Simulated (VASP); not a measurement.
# MoSe2: excitons from the Bethe-Salpeter equation (continued)

Wanted: the lowest vertical excitons of MoSe2 and its absorption. The cell has space group P6_3/mmc. The start is a cell from a database of measured crystal structures.

Method: PBE, no spin polarisation; plane waves and PAW (Mo_sv_GW, Se_GW), in the first sound run; inputs show where later runs differ, in VASP 6.6.1.

**What experiment says.**

“Raman Scattering with infrared excitation resonant with MoSe2 indirect band gap” (2022, arxiv:2208.02505) reports for MoSe2, 2H, by FTIR transmission, Tauc procedure (commercial single crystal, 300 K): band gap (indirect gap from Tauc analysis of absorbance) 1.16 ± 0.02 eV [Tauc extrapolation of absorbance; indirect phonon-assisted edge, differs from the PL …].

Most raw output is cut from this account.

The database entry behind the starting cell has ideal inner coordinates that were not refined, so it need not match the best structure at ambient conditions.

**3. Empty bands**

The next step needs empty bands that the ground-state run didn't converge, so the Hamiltonian is diagonalised exactly for NBANDS bands, in a single step. LOPTICS writes the k-derivatives of the orbitals (WAVEDER), which give the long-wavelength limit of the screening.

The input, INCAR:

```
SYSTEM = MoSe2
PREC = Accurate
ENCUT = 370
ISMEAR = 0
SIGMA = 0.01
LREAL = .FALSE.
GGA = PE
NBANDS = 280
LASPH = .TRUE.
ALGO = Exact
NELM = 1
LWAVE = .TRUE.
LCHARG = .FALSE.
LOPTICS = .TRUE.
NEDOS = 1000
CSHIFT = 0.1
```

POSCAR is that of step 2.

KPOINTS is that of step 2.

Run with:

```
> mpirun -np 8 vasp_std
```

Run time: 27 s. Hardware: 8 MPI ranks; peak memory 2.7 GiB; 3.4 min of CPU time.

The gap is read on the k-mesh alone, so it is an upper bound where the band edges lie off the mesh.

A gap read on the k-mesh alone can miss the band edges.

This step gave:

* gap on the k-mesh: 0.8810 eV
* least direct gap on the k-mesh: 1.374 eV

WAVECAR now holds 280 bands for 52 electrons. Its independent-particle dielectric tensor has xx, yy, zz = 18.0, 18.0, 10.6 on this mesh, which isn't tested for convergence in mesh or bands and lacks local fields.

**4. G0W0**

This step: G0W0 on PBE, no spin polarisation; plane waves and PAW (Mo_sv_GW, Se_GW) (VASP 6.6.1).

One pass of GW corrects the levels to first order, with G and W from the starting orbitals. LWAVE keeps the quasiparticle levels in WAVECAR, and the W files hold the screened interaction for the next step.

The input, INCAR:

```
SYSTEM = MoSe2
PREC = Accurate
ENCUT = 370
ISMEAR = 0
SIGMA = 0.01
LREAL = .FALSE.
GGA = PE
NBANDS = 280
LASPH = .TRUE.
ALGO = EVGW0
NELMGW = 1
ENCUTGW = 100
NOMEGA = 48
PRECFOCK = Fast
NBANDSGW = 40
LWAVE = .TRUE.
LCHARG = .FALSE.
```

POSCAR is that of step 3.

KPOINTS is that of step 3.

Run with:

```
> mpirun -np 8 vasp_std
```

Elapsed: 9.5 min, on 8 MPI ranks; peak memory 3.1 GiB; 76 min of CPU time.

Numbers from this step:

```
quasiparticle gap on the mesh                 : 1.260 eV
smallest direct quasiparticle gap on the mesh : 1.876 eV
gap of the starting orbitals on the mesh      : 0.8810 eV
```

GW takes the gap from 0.881 to 1.260 eV. The mesh misses a band edge: at the starting level the path gave a gap 0.03 eV smaller. The band edges change places after GW: the least gap now runs from band 26 at Γ to band 27 at (0.167, 0.167, 0), while the states that bound the starting gap (band 26 at Γ, band 27 at (0.333, 0.333, 0)) lie 1.434 eV apart. Spin-orbit coupling is left out. The value holds for 280 bands, ENCUTGW = 100 eV and this mesh, and isn't shown to be converged in them. VASP warns that the automatic setting of its frequency mesh failed and advises more k points, so the value is in doubt.

**5. BSE, Tamm-Dancoff**

This step: BSE on G0W0 on PBE, no spin polarisation; plane waves and PAW (Mo_sv_GW, Se_GW) (VASP 6.6.1).

The Bethe-Salpeter equation adds the screened attraction of electron and hole to the quasiparticle pairs; ANTIRES = 0 leaves out the coupling to antiresonant pairs.

The input, INCAR:

```
SYSTEM = MoSe2
PREC = Accurate
ENCUT = 370
ISMEAR = 0
SIGMA = 0.01
LREAL = .FALSE.
GGA = PE
NBANDS = 280
LASPH = .TRUE.
ALGO = BSE
NBANDSO = 5
NBANDSV = 4
OMEGAMAX = 25
NEDOS = 1000
CSHIFT = 0.1
PRECFOCK = Fast
LWAVE = .FALSE.
LCHARG = .FALSE.
ENCUTGW = 100
ANTIRES = 0
```

POSCAR is that of step 4.

KPOINTS is that of step 4.

Run with:

```
> mpirun -np 8 vasp_std
```

The job ended after 9.2 s (8 MPI ranks; peak memory 3 GiB).

This step gave:

* lowest excitation: 1.667 eV

The imaginary dielectric function has structure finer than the step of the table below, so its rows give means over 1 eV, whole bins alone (the curve runs from 0 to 25 eV). Peaks (eV: height): xx 1.7: 17.1, 2.9: 18.9, 3.4: 24.4; yy 1.7: 17.1, 2.9: 18.9, 3.4: 24.4; zz 2.6: 7.23, 3.1: 4.61, 3.6: 4.11, 4.6: 4.57, 5.2: 5.20.

From 5 filled and 4 empty bands alone, without any pair above OMEGAMAX = 25 eV, so strength is missing wherever others contribute; lines are broadened by CSHIFT, which also makes the tail under the first line. Table of imaginary dielectric function by photon energy; means over each step:

| photon energy (eV) | xx | yy | zz |
| --- | --- | --- | --- |
| 1 | 0.967 | 0.967 | 0.0539 |
| 2 | 7.15 | 7.15 | 0.679 |
| 3 | 18.6 | 18.6 | 4.11 |
| 4 | 9.51 | 9.51 | 2.94 |
| 5 | 3.45 | 3.46 | 3.35 |
| 6 | 1.15 | 1.23 | 0.696 |
| 7 | 0.140 | 0.145 | 0.0673 |
| 8 | 0.0595 | 0.0604 | 0.0269 |
| 9 | 0.0357 | 0.0360 | 0.0149 |
| 10 | 0.0237 | 0.0238 | 0.00951 |
| 11 | 0.0167 | 0.0168 | 0.00651 |
| 12 | 0.0123 | 0.0124 | 0.00469 |
| 13 | 0.00934 | 0.00939 | 0.00352 |
| 14 | 0.00728 | 0.00734 | 0.00272 |
| 15 | 0.00581 | 0.00584 | 0.00215 |
| 16 | 0.00472 | 0.00474 | 0.00173 |
| 17 | 0.00387 | 0.00389 | 0.00142 |
| 18 | 0.00323 | 0.00324 | 0.00118 |
| 19 | 0.00272 | 0.00273 | 9.8e-4 |
| 20 | 0.00232 | 0.00233 | 8.4e-4 |
| 21 | 0.00199 | 0.00200 | 7.2e-4 |

Some of the lowest 40 states alone, with states under 2.5 meV apart joined, scaled to the strongest line shown. Exciton lines, with heights relative to the strongest:

| position (eV) | lines merged | oscillator strength |
| --- | --- | --- |
| 1.667 | 4 | 100 |
| 1.847 | 4 | 15 |
| 1.878 | 4 | 0.0 |
| 1.989 | 4 | 1.3 |
| 2.453 | 1 | 0.0 |
| 2.457 | 2 | 0.0 |
| 2.459 | 4 | 12 |
| 2.469 | 1 | 0.0 |
| 2.544 | 6 | 63 |

The lowest excitation lies at 1.667 eV, -210 meV against the direct gap of these orbitals, a distance that this coarse mesh makes far too large. Peak heights aren't converged with the mesh, least of all at the onset.

**6. Without the electron-hole attraction**

This step: BSE on G0W0 on PBE, without the electron-hole attraction, no spin polarisation; plane waves and PAW (Mo_sv_GW, Se_GW) (VASP 6.6.1).

LADDER = .FALSE. removes the attraction and keeps the local fields, which shows what the attraction does.

Changes to INCAR since step 5:

```diff
@@ -20 +20,2 @@
 ANTIRES = 0
+LADDER = .FALSE.
```

POSCAR is that of step 5.

KPOINTS is that of step 5.

Run with:

```
> mpirun -np 8 vasp_std
```

Run time: 6.4 s. Hardware: 8 MPI ranks; peak memory 2.3 GiB.

Numbers from this step:

```
lowest excitation : 1.882 eV
```

The imaginary dielectric function has structure finer than the step of the table below, so its rows give means over 0.5 eV, whole bins alone (the curve runs from 0 to 25 eV). Peaks (eV: height): xx 2.00: 11.5, 3.75: 28.2; yy 2.00: 11.5, 3.75: 28.2; zz 2.80: 5.62, 3.30: 5.69, 3.88: 4.71, 4.68: 3.30, 5.51: 4.92.

From 5 filled and 4 empty bands alone, without any pair above OMEGAMAX = 25 eV, so strength is missing wherever others contribute; lines are broadened by CSHIFT, which also makes the tail under the first line. Imaginary dielectric function against photon energy; means over each step:

| photon energy (eV) | xx | yy | zz |
| --- | --- | --- | --- |
| 0.5 | 0.0959 | 0.0960 | 0.0164 |
| 1.0 | 0.263 | 0.263 | 0.0383 |
| 1.5 | 1.06 | 1.06 | 0.0784 |
| 2.0 | 7.52 | 7.52 | 0.195 |
| 2.5 | 3.63 | 3.63 | 1.54 |
| 3.0 | 11.9 | 11.9 | 4.16 |
| 3.5 | 18.8 | 18.8 | 3.73 |
| 4.0 | 19.4 | 19.4 | 3.25 |
| 4.5 | 8.51 | 8.50 | 2.66 |
| 5.0 | 5.48 | 5.48 | 2.53 |
| 5.5 | 2.44 | 2.44 | 3.71 |
| 6.0 | 2.17 | 2.19 | 1.45 |
| 6.5 | 0.561 | 0.717 | 0.326 |
| 7.0 | 0.191 | 0.202 | 0.0902 |
| 7.5 | 0.109 | 0.112 | 0.0507 |
| 8.0 | 0.0765 | 0.0778 | 0.0327 |
| 8.5 | 0.0571 | 0.0578 | 0.0232 |
| 9.0 | 0.0443 | 0.0448 | 0.0174 |
| 9.5 | 0.0354 | 0.0357 | 0.0135 |
| 10.0 | 0.0288 | 0.0290 | 0.0108 |
| 10.5 | 0.0239 | 0.0241 | 0.00881 |
| 11.0 | 0.0201 | 0.0202 | 0.00731 |
| 11.5 | 0.0170 | 0.0172 | 0.00615 |
| 12.0 | 0.0146 | 0.0147 | 0.00523 |
| 12.5 | 0.0127 | 0.0127 | 0.00449 |
| 13.0 | 0.0111 | 0.0111 | 0.00390 |
| 13.5 | 0.00972 | 0.00975 | 0.00339 |
| 14.0 | 0.00856 | 0.00863 | 0.00299 |
| 14.5 | 0.00763 | 0.00766 | 0.00264 |
| 15.0 | 0.00682 | 0.00683 | 0.00234 |
| 15.5 | 0.00609 | 0.00614 | 0.00210 |
| 16.0 | 0.00550 | 0.00553 | 0.00187 |
| 16.5 | 0.00498 | 0.00499 | 0.00170 |
| 17.0 | 0.00451 | 0.00455 | 0.00154 |
| 17.5 | 0.00410 | 0.00412 | 0.00140 |
| 18.0 | 0.00375 | 0.00377 | 0.00128 |
| 18.5 | 0.00344 | 0.00344 | 0.00116 |
| 19.0 | 0.00315 | 0.00317 | 0.00106 |
| 19.5 | 0.00290 | 0.00292 | 9.9e-4 |
| 20.0 | 0.00268 | 0.00269 | 9.0e-4 |
| 20.5 | 0.00248 | 0.00249 | 8.3e-4 |
| 21.0 | 0.00229 | 0.00230 | 7.9e-4 |
| 21.5 | 0.00214 | 0.00214 | 7.0e-4 |
| 22.0 | 0.00198 | 0.00198 | 6.8e-4 |
| 22.5 | 0.00185 | 0.00185 | 6.0e-4 |
| 23.0 | 0.00173 | 0.00174 | 6.0e-4 |
| 23.5 | 0.00161 | 0.00163 | 5.3e-4 |

The lowest excitation lies at 1.882 eV, +216 meV against the Tamm-Dancoff singlet. Peak heights aren't converged with the mesh, least of all at the onset.

**7. Independent quasiparticles**

This step: BSE on G0W0 on PBE, independent quasiparticles, no spin polarisation; plane waves and PAW (Mo_sv_GW, Se_GW) (VASP 6.6.1).

With LADDER and LHARTREE off the pairs don't interact at all, so the lowest line must equal the direct gap.

Changes to INCAR since step 6:

```diff
@@ -21 +21,2 @@
 LADDER = .FALSE.
+LHARTREE = .FALSE.
```

POSCAR is that of step 6.

KPOINTS is that of step 6.

Run with:

```
> mpirun -np 8 vasp_std
```

Run time: 2.8 s. Hardware: 8 MPI ranks; peak memory 2.3 GiB; 16 s of CPU time.

This step gave:

| Quantity | Value |
| --- | --- |
| lowest excitation | 1.876 eV |

The imaginary dielectric function has structure finer than the step of the table below, so its rows give means over 0.5 eV, whole bins alone (the curve runs from 0 to 25 eV). Peaks (eV: height): xx 2.00: 14.0, 3.05: 20.5, 3.75: 24.9; yy 2.00: 14.0, 3.05: 20.5, 3.75: 24.8; zz 2.80: 5.79, 3.30: 4.79, 3.88: 4.91, 5.13: 5.91.

From 5 filled and 4 empty bands alone, without any pair above OMEGAMAX = 25 eV, so strength is missing wherever others contribute; lines are broadened by CSHIFT, which also makes the tail under the first line. Imaginary dielectric function against photon energy; means over each step:

| photon energy (eV) | xx | yy | zz |
| --- | --- | --- | --- |
| 0.5 | 0.112 | 0.112 | 0.0169 |
| 1.0 | 0.314 | 0.314 | 0.0395 |
| 1.5 | 1.40 | 1.40 | 0.0808 |
| 2.0 | 9.05 | 9.05 | 0.202 |
| 2.5 | 4.89 | 4.89 | 1.62 |
| 3.0 | 15.0 | 15.0 | 4.18 |
| 3.5 | 18.9 | 18.8 | 3.51 |
| 4.0 | 14.9 | 14.9 | 3.51 |
| 4.5 | 7.33 | 7.33 | 3.79 |
| 5.0 | 5.24 | 5.24 | 4.86 |
| 5.5 | 2.28 | 2.29 | 1.12 |
| 6.0 | 1.95 | 1.97 | 0.625 |
| 6.5 | 0.509 | 0.654 | 0.169 |
| 7.0 | 0.174 | 0.185 | 0.0637 |
| 7.5 | 0.102 | 0.105 | 0.0394 |
| 8.0 | 0.0717 | 0.0729 | 0.0272 |
| 8.5 | 0.0537 | 0.0544 | 0.0200 |
| 9.0 | 0.0418 | 0.0423 | 0.0153 |
| 9.5 | 0.0335 | 0.0338 | 0.0121 |
| 10.0 | 0.0273 | 0.0276 | 0.00981 |
| 10.5 | 0.0227 | 0.0228 | 0.00808 |
| 11.0 | 0.0191 | 0.0192 | 0.00673 |
| 11.5 | 0.0162 | 0.0163 | 0.00570 |
| 12.0 | 0.0140 | 0.0140 | 0.00486 |
| 12.5 | 0.0121 | 0.0122 | 0.00419 |
| 13.0 | 0.0106 | 0.0106 | 0.00365 |
| 13.5 | 0.00929 | 0.00932 | 0.00319 |
| 14.0 | 0.00820 | 0.00825 | 0.00281 |
| 14.5 | 0.00730 | 0.00733 | 0.00249 |
| 15.0 | 0.00652 | 0.00654 | 0.00222 |
| 15.5 | 0.00584 | 0.00589 | 0.00200 |
| 16.0 | 0.00526 | 0.00530 | 0.00180 |
| 16.5 | 0.00477 | 0.00478 | 0.00163 |
| 17.0 | 0.00434 | 0.00435 | 0.00147 |
| 17.5 | 0.00395 | 0.00395 | 0.00134 |
| 18.0 | 0.00360 | 0.00362 | 0.00123 |
| 18.5 | 0.00329 | 0.00332 | 0.00111 |
| 19.0 | 0.00302 | 0.00304 | 0.00101 |
| 19.5 | 0.00279 | 0.00280 | 9.4e-4 |
| 20.0 | 0.00258 | 0.00258 | 8.8e-4 |
| 20.5 | 0.00238 | 0.00239 | 8.0e-4 |
| 21.0 | 0.00220 | 0.00222 | 7.4e-4 |
| 21.5 | 0.00205 | 0.00205 | 7.0e-4 |
| 22.0 | 0.00190 | 0.00192 | 6.3e-4 |
| 22.5 | 0.00178 | 0.00178 | 6.0e-4 |
| 23.0 | 0.00165 | 0.00166 | 5.6e-4 |

The lowest excitation lies at 1.876 eV, +210 meV against the Tamm-Dancoff singlet. Peak heights aren't converged with the mesh, least of all at the onset.

**8. Summary**

This step: BSE on G0W0 on PBE; plane waves and PAW (VASP 6.6.1).

No new run; the numbers come from the runs before.

Cost is wall time times ranks on a shared host, for this step alone, without the steps before it. Excitations by level:

| level | first excitation (eV) | cost (core minutes) |
| --- | --- | --- |
| BSE, Tamm-Dancoff | 1.667 | 1.23 |
| without the electron-hole attraction | 1.882 | 0.85 |
| independent quasiparticles | 1.876 | 0.37 |

**9. What came out**

```yaml
bse_tamm_dancoff: lowest vertical excitation 1.667 eV; direct gap 1.876 eV
without_the_electron_hole_attraction: lowest vertical excitation 1.882 eV; direct gap 1.876 eV
independent_quasiparticles: lowest vertical excitation 1.876 eV; direct gap 1.876 eV
```

The Bethe-Salpeter equation puts the lowest vertical singlet excitation at 1.667 eV, 0.21 eV below the direct gap of 1.876 eV; the states within 10 meV of it carry 100 % of the strength of the strongest such group among the lowest 40 states. The attraction moves the centre of weight of eps2 xx over the computed range by -0.45 eV against the run without the attraction, a shift that holds the same mesh error. The binding energy was not obtained: in a well-screened crystal the exciton spreads over many cells, and on this mesh its distance from the gap is set by the mesh and is far too large. On such a mesh the heights of single peaks aren't converged either. Bands, response cutoff and mesh of the GW step weren't tested in this session. Only vertical pairs enter; the least gap on the mesh is indirect, 1.260 eV, and its phonon-assisted absorption is absent. Only the bands set by NBANDSO and NBANDSV form pairs, and any pair above OMEGAMAX = 25 eV is dropped, so the spectrum is that of this window; the window can cut degenerate bands, and the ratio of directions in the curves is that of the window, not of the crystal. VASP warned in the GW step that its automatic frequency mesh may not suit quasiparticle energies. Spin-orbit coupling is left out; with Mo and Se in the cell it can split or shift band edges, by an amount that depends on which atoms form them and isn't tested here. The given cell is kept, although it stands at +8.0 GPa at PBE and ENCUT = 370 eV, which holds the mismatch of the given cell with this functional and any basis-set error. The atoms weren't relaxed and carry forces of up to 1.1 eV/Å at PBE in the first static run, so the numbers belong to the given coordinates, and a relaxation would change them. Not tabulated here, as repeats of values shown or as unfit to read for their mesh, reference level or band range: eps2 curves (empty bands); eps1 curves and static values (BSE, empty bands, independent quasiparticles, without the electron-hole attraction); exciton binding energies (BSE); line lists of runs without attraction (independent quasiparticles, without the electron-hole attraction).

Computed beside measured:

| quantity | measured | PBE | G0W0 on PBE |
| --- | --- | --- | --- |
| band gap (least gap) (eV) | 1.16 | 0.85 (-0.31 eV) | 1.26 (+0.10 eV) |

Measured values from arxiv:2208.02505 (2022).

Verdict: For the band gap, of the levels listed nearest comes G0W0 on PBE (+0.10 eV, good agreement) and farthest PBE (-0.31 eV, fair agreement). An optical gap can lie under the band gap by the exciton's binding. Zero-point and thermal motion shift the measured gap. No cell relaxation is part of this session.

**Correction: the frequency grid was too coarse**

The log of the run of step 4 flags a fault:

```text
|     Automatic setting of frequency mesh for GW failed. Frequency mesh       |
|     properly not suitable for determining QP energies. Consider             |
|     increasing number of kpoints.                                           |
```

NOMEGA = 48 has to cover frequencies up to 380 eV, and near 10 eV its points are 0.79 eV apart. Its first step, 0.92 eV, is too large beside a starting gap of 0.88 eV. The warning suggests more k points, but the grid itself can be refined on the same mesh. Unless CSHIFT is set, fewer frequencies also mean a wider broadening of the response, and a wide broadening shifts the quasiparticle levels.

The rerun takes more frequencies, sets the end of the grid's dense part (OMEGAMAX), and fixes CSHIFT so that grid and broadening can be tested one at a time. After a fresh ground state and empty bands, the GW step runs with these changes:

```diff
-NOMEGA = 48
+NOMEGA = 384
+MAXMEM = 1400
+OMEGAMAX = 30
+CSHIFT = 0.2
```

MAXMEM only caps each rank's memory. The series that tests it:

| run | NOMEGA | OMEGAMAX (eV) | CSHIFT (eV) | spacing near 10 eV (eV) | grid warning | gap (eV) | wall time |
| --- | --- | --- | --- | --- | --- | --- | --- |
| first run | 48 | default | default | 0.79 | yes | 1.260 | 9.5 min |
| the same again | 48 | default | default | 0.79 | yes | 1.260 | 9.9 min |
| test | 192 | 30 | 0.4 | 0.31 | no | 1.140 | 31 min |
| test | 192 | 30 | 0.2 | 0.31 | no | 1.127 | 12 min |
| rerun | 384 | 30 | 0.2 | 0.15 | no | 1.128 | 26 min |

Doubling the grid from 192 to 384 points moves the gap by 1 meV, and the warning is gone. Halving the broadening from 0.4 to 0.2 eV moves it by 13 meV. So the frequency integration is now good to about 0.02 eV. The first run was on 8 MPI ranks of Intel Xeon Platinum 8559C (Emerald Rapids), shared host. The new runs used another build of VASP 6.6.1, on 14 MPI ranks of AMD EPYC (Zen 4) in a virtual machine, shared host.

The Bethe-Salpeter steps read the quasiparticle levels and the screening, so they were run again on the new ones:

| step | lowest excitation, first (eV) | rerun (eV) | below the direct gap, first (eV) | below it, rerun (eV) | wall time |
| --- | --- | --- | --- | --- | --- |
| BSE, Tamm-Dancoff | 1.667 | 1.571 | 0.210 | 0.178 | 9.2 s → 34 s |
| without the electron-hole attraction | 1.882 | 1.755 | -0.006 | -0.006 | 6.4 s → 30 s |
| independent quasiparticles | 1.876 | 1.749 | 0.000 | 0.000 | 2.8 s → 27 s |

The quasiparticle gap on this mesh is 1.13 eV, not 1.26 eV: the first grid put it 0.13 eV (12 %) too high. The GW correction to the starting gap is +0.25 eV in place of +0.38 eV. The smallest direct gap goes from 1.88 to 1.75 eV. Any other number above that rests on the quasiparticle levels is still that of the coarse grid. The reruns keep the bands, response cutoff and k mesh of the first, so they say nothing about convergence in those.

[Lines on the potential files, build, host, timing and source positions are cut from VASP's logs without a mark.]

[Logs are printed without paths, hosts, clocks, repeated set-up lines and the standing remarks that a program may print on its own settings, such as how far it seeks lower states.]

[Hosts, paths, dates, database ids (printed as entryN), source tags and the programs' standing remarks are cut or masked in the printed files.]

[Pressures printed for these runs are not shown converged in the cutoff: they can be off by several GPa and have the wrong sign.]

[In band tables of VASP the shares of atoms and orbitals are scaled to a sum of 1 inside the atoms' spheres.]
